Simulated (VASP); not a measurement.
Set up this calculation in VASP 6.6.1, as the native input.

| Item | Value |
| --- | --- |
| Task | G0W0 quasiparticle levels |
| Functional | LDA |
| Potentials or basis | VASP PAW LDA potentials, release 64 (Ga_d_GW, N_GW) |
| Cutoff | 500 eV |
| k mesh | 4 × 4 × 4 |
| Occupations | gaussian, width 0.01 eV |
| Spin | no spin polarisation |
| Dipole correction | no |
| GW scheme | G0W0 |
| GW iterations | 1 |
| Cutoff of the response function | 100 |
| Frequency points | 48 |
| Empty bands | 60 |
| Further INCAR settings | ALGO = EVGW0; EDIFF = 1e-08; NBANDS = 69 |

Crystal: GaN.

```xyz
2
Lattice="0.0000 2.1352 2.1352 2.1352 0.0000 2.1352 2.1352 2.1352 0.0000" Properties=species:S:1:pos:R:3 pbc="T T T"
Ga    0.0000    0.0000    0.0000
N     2.1352    2.1352    2.1352
```

The input as run:

POSCAR

```
GaN
1.0
    0.0000000000      2.1352350000      2.1352350000
    2.1352350000      0.0000000000      2.1352350000
    2.1352350000      2.1352350000      0.0000000000
Ga N
1 1
Direct
    0.0000000000      0.0000000000      0.0000000000
    0.5000000000      0.5000000000      0.5000000000
```

INCAR.step1

```
SYSTEM = GaN
PREC = Accurate ; ENCUT = 500
EDIFF = 1E-8 ; ISMEAR = 0
SIGMA = 0.01 ; LREAL = .False.
LASPH = .True. ; NELM = 80
ALGO = Normal ; LWAVE = .True.
LCHARG = .False. ; GGA = CA
```

INCAR.step2

```
SYSTEM = GaN
PREC = Accurate ; ENCUT = 500
EDIFF = 1E-8 ; ISMEAR = 0
SIGMA = 0.01 ; LREAL = .False.
LASPH = .True. ; NELM = 1
ALGO = Exact ; LWAVE = .True.
LCHARG = .False. ; GGA = CA
NBANDS = 69 ; LOPTICS = .True.
ISTART = 1
```

INCAR.step3

```
SYSTEM = GaN
PREC = Accurate ; ENCUT = 500
EDIFF = 1E-8 ; ISMEAR = 0
SIGMA = 0.01 ; LREAL = .False.
LASPH = .True. ; ALGO = EVGW0
LWAVE = .False. ; LCHARG = .False.
GGA = CA ; NELMGW = 1
NBANDS = 69 ; ENCUTGW = 100.0
NOMEGA = 48 ; PRECFOCK = Fast
ISTART = 1 ; NBANDSGW = 17
```

KPOINTS

```
regular mesh
0
Gamma
  4 4 4
  0 0 0
```

Potentials or basis: VASP PAW LDA potentials, release 64 (Ga_d_GW, N_GW).

The run is started by

```bash
$ cat potpaw_LDA.64/Ga_d_GW/POTCAR potpaw_LDA.64/N_GW/POTCAR > POTCAR
$ cp INCAR.step1 INCAR
$ mpirun -np 1 vasp_std > vasp.out
$ cp INCAR.step2 INCAR
$ mpirun -np 1 vasp_std > vasp.out
$ cp INCAR.step3 INCAR
$ mpirun -np 1 vasp_std > vasp.out
```

It gave:

- Band gap on the k mesh, mean-field level: 0.30 eV, indirect (least direct gap 2.41 eV)
- Quasiparticle gap: 1.27 eV
- Least direct quasiparticle gap: 3.22 eV

Caveat: the k points lie up to 0.64 Å⁻¹ apart; screening cutoff and mesh are small and nothing is extrapolated, so the quasiparticle values aren't converged.

Wall time 30 s on 1 thread of Intel(R) Xeon(R) 6975P-C (Granite Rapids), with other jobs on the host, peak memory 0.18 GiB.

Refining the calculation:

The output of the VASP run above holds a warning:

```
Automatic setting of frequency mesh for GW failed. Frequency mesh
properly not suitable for determining QP energies. Consider
increasing number of kpoints.
```

The frequency grid, with NOMEGA = 48 and OMEGAMAX left to VASP, is too coarse for a Kohn–Sham gap of 0.30 eV. The warning speaks of k-points, but it appears when OMEGAMAX/NOMEGA is more than about half the Kohn–Sham gap, and a denser frequency grid ends it on the same k mesh.

So the calculation was run again with these lines in the INCAR, all else as before:

```
NOMEGA = 224
OMEGAMAX = 30
```

The warning no longer appears. A third run, with NOMEGA = 336, tests whether that is enough.

|  | first run | second run | third run |
| --- | --- | --- | --- |
| quasiparticle gap (eV) | 1.27 | 1.28 | 1.28 |
| least direct quasiparticle gap (eV) | 3.22 | 3.19 | 3.18 |

Here the coarse grid did little harm: the three values of the gap lie within 0.01 eV, and those of the direct gap within 0.04 eV. That could only be known by checking. The k mesh, the bands and the response cutoff are unchanged, so this says nothing about their convergence.

All runs used VASP 6.6.1, the later ones in a build with local bug fixes that don't change this comparison. The second took 40 s on one core of an Intel Xeon Platinum 8375C, on a shared host.
